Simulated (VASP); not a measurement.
# InGaP2 (R3m) in VASP: notebook

Aim: see how the results for InGaP2 move with the level of theory and the settings. Levels: PBEsol, LDA, BEEF-vdW. Tasks: G0W0 quasiparticle levels, evGW0 quasiparticle levels, equation of state, electric field gradients.

All numbers are computed with VASP 6.6.1; they aren't measurements. Logs are shortened: lines on timing, memory, paths and dates and some standing lists are left out, and cuts for length are marked.

## Step 1: The crystal as given

Symmetry: R3m, No. 160, trigonal system. The conventional cell has a = 4.055 Å, b = 4.055 Å, c = 19.903 Å, α = 90.00°, β = 90.00°, γ = 120.00°. In (site symmetry 3m) is surrounded by 4 P at 2.52 to 2.58 Å. Ga (site symmetry 3m) is surrounded by 4 P at 2.38 to 2.45 Å. P (site symmetry 3m) has 3 Ga at 2.45 Å and 1 In at 2.58 Å as nearest neighbours. P (site symmetry 3m) has 1 Ga at 2.38 Å and 3 In at 2.52 Å as nearest neighbours.

The cell comes from a database or a generator and needn't be the stable form of this composition.

## Step 2: G0W0 quasiparticle levels, PBEsol

File POSCAR:

```
InGaP2
1.0
    2.0273717651      1.1705036343      6.6343427726
   -2.0273717651      1.1705036343      6.6343427726
    0.0000000000     -2.3410072687      6.6343427726
In Ga P
1 1 2
Direct
    0.4997530000      0.4997530000      0.4997530000
    0.9997810000      0.9997810000      0.9997810000
    0.3700420000      0.3700420000      0.3700420000
    0.8804250000      0.8804250000      0.8804250000
```

File INCAR.step1:

```
PREC = Accurate
ENCUT = 500
EDIFF = 1E-8
ISMEAR = 0
SIGMA = 0.01
LREAL = F
LASPH = T
NELM = 100
ALGO = Normal
LWAVE = T
LCHARG = F
GGA = PS
KPAR = 4
```

File INCAR.step2:

```
PREC = Accurate
ENCUT = 500
EDIFF = 1E-8
ISMEAR = 0
SIGMA = 0.01
LREAL = F
LASPH = T
NELM = 1
ALGO = Exact
LWAVE = T
LCHARG = F
GGA = PS
NBANDS = 300
LOPTICS = T
ISTART = 1
KPAR = 4
```

File INCAR.step3:

```
PREC = Accurate
ENCUT = 500
EDIFF = 1E-8
ISMEAR = 0
SIGMA = 0.01
LREAL = F
LASPH = T
ALGO = EVGW0
LWAVE = F
LCHARG = F
GGA = PS
NELMGW = 1
NBANDS = 300
ENCUTGW = 120
NOMEGA = 50
PRECFOCK = Fast
ISTART = 1
NBANDSGW = 26
KPAR = 4
```

File KPOINTS:

```
regular mesh
0
Gamma
  4 4 4
```

Potentials or basis: VASP PAW PBE potentials, release 64 (In_d_GW, Ga_d_GW, P_GW).

Command:

```
$ cat potpaw_PBE.64/In_d_GW/POTCAR potpaw_PBE.64/Ga_d_GW/POTCAR potpaw_PBE.64/P_GW/POTCAR > POTCAR
$ cp INCAR.step1 INCAR
$ mpirun -np 4 vasp_std > vasp.out
$ cp INCAR.step2 INCAR
$ mpirun -np 4 vasp_std > vasp.out
$ cp INCAR.step3 INCAR
$ mpirun -np 4 vasp_std > vasp.out
```

OUTCAR:

```text
PREC = Accurate
   ENCUT = 500
   EDIFF = 1E-8
   ISMEAR = 0
   LREAL = F
   LASPH = T
   GGA = PS
   NELMGW = 1
   ENCUTGW = 120
   PRECFOCK = Fast
   ISTART = 1

 ion  position               nearest neighbor table
   1  0.500  0.500  0.500-   4 2.52   4 2.52   4 2.52   3 2.58
   2  1.000  1.000  1.000-   4 2.38   3 2.45   3 2.45   3 2.45
   3  0.370  0.370  0.370-   2 2.45   2 2.45   2 2.45   1 2.58
   4  0.880  0.880  0.880-   2 2.38   1 2.52   1 2.52   1 2.52

  LATTYP: Found a trigonal (rhomboedric) cell.
 ALAT       =     7.0352554365
 COS(alpha) =     0.8339124639

  Lattice vectors:

 A1 = (   2.0273717651,   1.1705036343,   6.6343427726)
 A2 = (  -2.0273717651,   1.1705036343,   6.6343427726)
 A3 = (   0.0000000000,  -2.3410072687,   6.6343427726)

Analysis of symmetry for initial positions (statically):
=====================================================================
 Subroutine PRICEL returns:
 Original cell was already a primitive cell.

 Routine SETGRP: Setting up the symmetry group for a
 trigonal (rhombohedral) supercell.

 Subroutine GETGRP returns: Found  6 space group operations
 (whereof  6 operations were pure point group operations)
 out of a pool of 12 trial point group operations.

The static configuration has the point symmetry C_3v.

Analysis of symmetry for dynamics (positions and initial velocities):
=====================================================================
 Subroutine PRICEL returns:
 Original cell was already a primitive cell.

 Routine SETGRP: Setting up the symmetry group for a
 trigonal (rhombohedral) supercell.

 Subroutine GETGRP returns: Found  6 space group operations
 (whereof  6 operations were pure point group operations)
 out of a pool of 12 trial point group operations.

The dynamic configuration has the point symmetry C_3v.

 Subroutine INISYM returns: Found  6 space group operations
 (whereof  6 operations are pure point group operations),
 and found     1 'primitive' translations

----------------------------------------------------------------------------------------

                                     Primitive cell

  volume of cell :      94.4616

  direct lattice vectors                    reciprocal lattice vectors
     2.027371765  1.170503634  6.634342773     0.246624723  0.142388850  0.050243610
    -2.027371765  1.170503634  6.634342773    -0.246624723  0.142388850  0.050243610
     0.000000000 -2.341007269  6.634342773     0.000000000 -0.284777700  0.050243610

  length of vectors
     7.035255436  7.035255436  7.035255436     0.289176000  0.289176000  0.289176000

  position of ions in fractional coordinates (direct lattice)
     0.499753000  0.499753000  0.499753000
     0.999781000  0.999781000  0.999781000
     0.370042000  0.370042000  0.370042000
     0.880425000  0.880425000  0.880425000

  ion indices of the primitive-cell ions
   primitive index   ion index
                 1           1
                 2           2
                 3           3
                 4           4

----------------------------------------------------------------------------------------

 KPOINTS: regular mesh

Automatic generation of k-mesh.
 Grid dimensions read from file:
 generate k-points for:    4    4    4

 Generating k-lattice:

  Cartesian coordinates                     Fractional coordinates (reciprocal lattice)
     0.061656181  0.035597213  0.012560903     0.250000000  0.000000000  0.000000000
    -0.061656181  0.035597213  0.012560903     0.000000000  0.250000000  0.000000000
     0.000000000 -0.071194425  0.012560903     0.000000000  0.000000000  0.250000000

  Length of vectors
     0.072294000  0.072294000  0.072294000

  Shift w.r.t. Gamma in fractional coordinates (k-lattice)
     0.000000000  0.000000000  0.000000000

 Subroutine IBZKPT returns following result:
 ===========================================

 Found     13 irreducible k-points:

 Following reciprocal coordinates:
            Coordinates               Weight
  0.000000  0.000000  0.000000      1.000000
  0.250000  0.000000  0.000000      6.000000
  0.500000  0.000000  0.000000      3.000000
  0.250000  0.250000  0.000000      6.000000
  0.500000  0.250000  0.000000     12.000000
 -0.250000  0.250000  0.000000      6.000000
  0.500000  0.500000  0.000000      3.000000
  0.250000  0.250000  0.250000      2.000000
  0.500000  0.250000  0.250000      6.000000
 -0.250000  0.250000  0.250000      6.000000
  0.500000  0.500000  0.250000      6.000000
 -0.250000  0.500000  0.250000      6.000000
  0.500000  0.500000  0.500000      1.000000
   k-points           NKPTS =     13   k-points in BZ     NKDIM =     64   number of bands    NBANDS=    300
   number of dos      NEDOS =    301   number of ions     NIONS =      4
   total plane-waves  NPLWV = 157464
   dimension x,y,z NGX =    54 NGY =   54 NGZ =   54
   dimension x,y,z NGXF=   108 NGYF=  108 NGZF=  108
   ions per type =               1   1   2
   NGX,Y,Z   is equivalent  to a cutoff of  12.76, 12.76, 12.76 a.u.
   NGXF,Y,Z  is equivalent  to a cutoff of  25.52, 25.52, 25.52 a.u.
 SYSTEM =  unknown system
   PREC   = accura    normal or accurate (medium, high low for compatibility)
   ISTART =      1    job   : 0-new  1-cont  2-samecut
   ICHARG =      0    charge: 1-file 2-atom 10-const
   ISPIN  =      1    spin polarized calculation?
   LNONCOLLINEAR =      F non collinear calculations
   LSORBIT =      F    spin-orbit coupling
   LASPH  =      T    aspherical Exc in radial PAW
   ENCUT  =  500.0 eV  36.75 Ry    6.06 a.u.  12.83 12.83 12.83*2*pi/ulx,y,z
   NELM   =     60;   NELMIN=  2; NELMDL=  0     # of ELM steps
   EDIFF  = 0.1E-07   stopping-criterion for ELM
   LREAL  =      F    real-space projection
   EDIFFG = 0.1E-06   stopping-criterion for IOM
   NSW    =      0    number of steps for IOM
   IBRION =     -1    ionic relax: 0-MD 1-quasi-New 2-CG
   NFREE  =      0    steps in history (QN), initial steepest desc. (CG)
   ISIF   =      0    stress and relaxation
   ISYM   =      3    0-nonsym 1-usesym 2-fastsym
   POTIM  = 0.5000    time-step for ionic-motion
   TEBEG  =    0.0;   TEEND  =   0.0 temperature during run
   PSTRESS=    0.0 pullay stress
   NELECT =      36.0000    total number of electrons
   NUPDOWN=      -1.0000    fix difference up-down
   EMIN   =  10.00;   EMAX   =-10.00  energy-range for DOS
   EFERMI =   0.00;   METHOD = LEGACY
   ISMEAR =     0;   SIGMA  =   0.01  broadening in eV -4-tet -1-fermi 0-gaus
   EFERMI_NEDOS =   21; number of points for ismear=-14 and -15
   IALGO  =     38    algorithm
   IMIX   =      4    mixing-type and parameters
     AMIX     =   0.40;   BMIX     =  1.00
     AMIX_MAG =   1.60;   BMIX_MAG =  1.00
  volume/ion in A,a.u.               =      23.62       159.36
  Fermi-wavevector in a.u.,A,eV,Ry     =   1.186927  2.242966 19.167819  1.408795
  Thomas-Fermi vector in A             =   2.323089
   LORBIT       =      0    0 simple, 1 ext, 2 COOP (PROOUT), +10 PAW based schemes
   GGA     = PS    functional components
   LHFCALC =     T    Hartree Fock is set to
   PRECFOCK=fast      Normal, Fast or Accurate (Low or Medium for compatibility)
   ENCUT4O =  -1.0   cutoff for four orbital integrals eV
   NKREDX  =     1    reduce k-point grid by
   NKREDY  =     1    reduce k-point grid by
   NKREDZ  =     1    reduce k-point grid by
   AEXX    =    1.0000 exact exchange contribution
   HFSCREEN=    0.0000 screening length (either q_TF or 0.3 A-1)
   HFSCREENC=   0.0000 screening length for correlation (either q_TF or 0.3 A-1)
   ENCUTFOCK=  -1.0 apply spherical cutoff to Coloumb kernel
   IVDW    =     0    specifies the selected vdW correction
   LEPSILON=     F    determine dielectric tensor
   LRPA    =     F    only Hartree local field effects (RPA)
   LRPAFORCE           =     F    calculate RPA forces
   ENCUTGW             = 120.0    cutoff for response function in eV
   ENCUTGWSOFT         =  96.0    soft cutoff for Coulomb kernel in GW response function in eV
   ENCUTLF             =  -1.0    cutoff for local field effects
   NELMGW              =     1    number of iterations in solving QP/BSE equation
   NELMHF              =     1    number of iterations in the inner HF iteration
   NKREDLFX            =     1    NKREDLFY  =   1   NKREDLFZ  =   1
 non-spin polarized calculation
 Gauss-broadening in eV      SIGMA  =   0.01
  energy-cutoff  :      500.00
  volume of cell :       94.46
 maximum number of plane-waves:      2437
 NGX is ok and might be reduce to    54
  NGX = 28; NGY = 28; NGZ = 28
   NGX = 25   NGY = 25   NGZ = 25
 maximum number of plane-waves:       300
 NGX is ok and might be reduce to    28

 QP shifts <psi_nk| G(iteration)W_0 |psi_nk>: iteration 1
 for sc-GW calculations column KS-energies equals QP-energies in previous step
 and V_xc(KS)=  KS-energies - (<T + V_ion + V_H > + <T+V_H+V_ion>^1  + <V_x>^1)

 k-point   1 :       0.0000    0.0000    0.0000
  band No.  KS-energies  QP-energies   sigma(KS)   V_xc(KS)     V^pw_x(r,r')   Z            occupation Imag(sigma)

      1     -10.9519     -13.3447     -25.1155     -21.4976     -34.7430       0.6614       2.0000       0.1641
      2     -10.8899     -13.3532     -25.4011     -21.6971     -35.0647       0.6650       2.0000       0.1425
      3     -10.8899     -13.3532     -25.4011     -21.6971     -35.0647       0.6650       2.0000       0.1425
      4     -10.8336     -13.3082     -25.4838     -21.7657     -35.1224       0.6656       2.0000       0.1157
      5     -10.8336     -13.3082     -25.4838     -21.7657     -35.1224       0.6656       2.0000       0.1157
      6     -10.4574     -12.5835     -19.5368     -16.4886     -25.2188       0.6975       2.0000       0.2351
[... 18 lines left out ...]
     25       8.4639       8.6521      -9.7340      -9.9837      -5.1634       0.7539       0.0000      -0.0867
     26      11.0979      11.1295      -8.8050      -8.8479      -3.3713       0.7347       0.0000      -0.2373

 k-point   2 :       0.2500    0.0000    0.0000
  band No.  KS-energies  QP-energies   sigma(KS)   V_xc(KS)     V^pw_x(r,r')   Z            occupation Imag(sigma)

      1     -10.9476     -13.3469     -25.0945     -21.4787     -34.7131       0.6635       2.0000       0.1661
      2     -10.9051     -13.3492     -25.2791     -21.6075     -34.9156       0.6657       2.0000       0.1499
      3     -10.8778     -13.3478     -25.4361     -21.7275     -35.1057       0.6660       2.0000       0.1408
      4     -10.8388     -13.3142     -25.4674     -21.7517     -35.1053       0.6662       2.0000       0.1162
      5     -10.8308     -13.3114     -25.4950     -21.7751     -35.1391       0.6668       2.0000       0.1152
      6     -10.4934     -12.6091     -19.5423     -16.5057     -25.2850       0.6967       2.0000       0.2526
[... 318 lines left out ...]
     25      10.3099      10.5251     -10.0797     -10.3725      -4.9190       0.7349       0.0000      -0.1639
     26      10.4542      10.6649     -10.1369     -10.4230      -4.9472       0.7363       0.0000      -0.1702

 k-point  13 :       0.5000    0.5000    0.5000
  band No.  KS-energies  QP-energies   sigma(KS)   V_xc(KS)     V^pw_x(r,r')   Z            occupation Imag(sigma)

      1     -10.9499     -13.3497     -25.1622     -21.5379     -34.8117       0.6621       2.0000       0.1620
      2     -10.8890     -13.3559     -25.4109     -21.7066     -35.0802       0.6659       2.0000       0.1421
      3     -10.8890     -13.3559     -25.4109     -21.7066     -35.0802       0.6659       2.0000       0.1421
      4     -10.8329     -13.3109     -25.4929     -21.7747     -35.1371       0.6665       2.0000       0.1157
      5     -10.8329     -13.3109     -25.4929     -21.7747     -35.1371       0.6665       2.0000       0.1157
      6     -10.4631     -12.5644     -19.4339     -16.4137     -25.1033       0.6957       2.0000       0.2421
[... 18 lines left out ...]
     25       8.7345       8.9491     -10.0974     -10.3829      -5.4410       0.7514       0.0000      -0.0792
     26       9.9304      10.1448     -10.4094     -10.7011      -5.2942       0.7350       0.0000      -0.1576
```

Run time: 23 min. Hardware: 4 MPI ranks of Intel Xeon Platinum 8488C (Sapphire Rapids), shared host; peak memory 1.9 GiB.

Results:

| Item | Value |
| --- | --- |
| Band gap on the k mesh, mean-field level | 0.47 eV, direct |
| Quasiparticle gap | 1.19 eV |
| Least direct quasiparticle gap | 1.19 eV |

Mean-field levels at points of the mesh, in eV from the valence-band top:
| k point | band 16 | band 17 | band 18 | band 19 | band 20 | band 21 |
| --- | --- | --- | --- | --- | --- | --- |
| (0.00, 0.00, 0.00) | -0.18 | 0.00 | 0.00 | 0.47 | 1.49 | 3.73 |
| (0.50, 0.00, 0.00) | -2.90 | -2.13 | -1.62 | 1.90 | 2.73 | 4.25 |
| (0.50, 0.50, 0.00) | -2.50 | -1.10 | -1.01 | 1.14 | 1.59 | 1.90 |
| (0.50, 0.50, 0.50) | -0.95 | -0.38 | -0.38 | 1.05 | 2.21 | 4.21 |

Caveat: the k mesh is coarse (spacing up to 0.45 Å⁻¹), so the values aren't converged; screening cutoff and mesh are small and nothing is extrapolated, so the quasiparticle values aren't converged; spin-orbit coupling is left out, which moves the levels of the heavy elements.

(Part 1 of 3 ends here.)

Refining the calculation:

The output of one of the VASP runs behind these results (InGaP2, GW on PBEsol, 4×4×4 mesh) holds a warning:

```
Automatic setting of frequency mesh for GW failed. Frequency mesh
properly not suitable for determining QP energies. Consider
increasing number of kpoints.
```

The frequency grid, with NOMEGA = 50 and OMEGAMAX left to VASP, is too coarse for a Kohn–Sham gap of 0.47 eV. The warning speaks of k-points, but it appears when OMEGAMAX/NOMEGA is more than about half the Kohn–Sham gap, and a denser frequency grid ends it on the same k mesh.

The run was repeated with these lines in the INCAR, all else as before:

```
NOMEGA = 144
OMEGAMAX = 30
```

The warning no longer appears. A third run, with NOMEGA = 240, tests whether that is enough.

|  | first run | second run | third run |
| --- | --- | --- | --- |
| quasiparticle gap (eV) | 1.19 | 1.18 | 1.16 |

Here the coarse grid did little harm: the three gaps lie within 0.03 eV. That could only be known by checking. The k mesh, the bands and the response cutoff are unchanged, so this says nothing about their convergence.

All runs used VASP 6.6.1, the later ones in a build with local bug fixes that don't change this comparison. The second took 3.5 h on one core of an Intel Xeon Platinum 8375C, on a shared host.
